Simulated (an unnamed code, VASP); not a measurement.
**One calculation of SrB3Pt, two programs**

```
Sr B Pt
1.0
     4.54056    0.00000    0.00000
     0.00000    4.54056    0.00000
     0.00000    0.00000    4.54056
Sr B Pt
1 3 1
Direct
  0.00000 0.00000 0.00000
  0.50000 0.00000 0.00000
  0.00000 0.50000 0.00000
  0.00000 0.00000 0.50000
  0.50000 0.50000 0.50000
```

The cell was built by a generator and needn't be a form met in nature.

Alike in both runs: task relaxation of cell and atoms; functional PBE; k mesh 5 × 5 × 5; occupations fermi-dirac, width 0.05 eV; no spin polarisation; Hubbard terms Pt d U = 8 eV.

|  | VASP | unnamed code |
| --- | --- | --- |
| version | VASP 6.6.1 | unnamed code |
| potentials or method | VASP PAW PBE potentials, release 64 (Sr_sv, B, Pt) | unnamed-code PAW |
| plane-wave cutoff (eV) | 600 | 420 |
| valence electrons in the cell | 29 | 37 |

|  | VASP | unnamed code | unnamed code less VASP |
| --- | --- | --- | --- |
| gap on the k mesh at the Fermi level, each at its own relaxed structure (eV) | none | none | - |
| relaxed volume (Å³/atom) | 22.79 | 23.92 | +1.131 |
| relaxed cell length with the largest relative difference (Å) | 4.848 | 4.927 | +0.0789 |
| energy change over the relaxation (meV/atom) | -38 | -71 | -33.3 |

The programs project onto different local orbitals, so the same U acts differently. A gap of «none» marks a metal or a gap that the smearing closes. The two sets of potentials don't hold the same shells in valence.

Caveats: the volume moved by over 15 %; U without spin polarisation on a metal has little footing; the U is typed as a test and isn't derived for this compound; the plane-wave basis is chosen anew once the cell has moved, so the energies of steps on either side of that aren't comparable (unnamed code). Spin-orbit coupling is left out, which matters for the levels of Pt.

How long it took:

- unnamed code: 5.4 s of wall time on 2 threads of an AMD EPYC 9R45 (Zen 5), started by `dft run input.yaml --threads 2 --pin off --max-ram 5632MiB --backend cpu --events-out ev --progress --plain --runs-dir out`.

Each run was timed once on a host shared with other jobs, which can slow it. The unnamed code's time covers its whole relaxation, of 8 steps. The unnamed code was a development build. These times show the scale of the cost.

Refining the calculation:

The output of the VASP run above holds a warning:

```
Your highest band is occupied at some k-points! Unless you are
performing a calculation for an insulator or semiconductor, without
unoccupied bands, you have included TOO FEW BANDS!! Please increase
the parameter NBANDS in file INCAR to ensure that the highest band
is unoccupied at all k-points. It is always recommended to include
a few unoccupied bands to accelerate the convergence of
molecular-dynamics runs (even for insulators or semiconductors),
since the presence of unoccupied bands improves wavefunction
prediction and helps to suppress 'band-crossings'.
```

With 18 bands the highest one wasn't always empty. A run without an empty band can't tell whether further states should be occupied, and if they should, its results are off.

So the calculation was run again with this line in the INCAR, all else as before:

```
NBANDS = 26
```

The warning no longer appears.

|  | first run | second run |
| --- | --- | --- |
| relaxed volume per atom (Å³) | 22.79 | 22.79 |
| relaxed length of the first cell vector (Å) | 4.848 | 4.848 |

Here the values hardly move, which could only be known by checking.

Both runs used VASP 6.6.1, the later one in a build with local bug fixes.
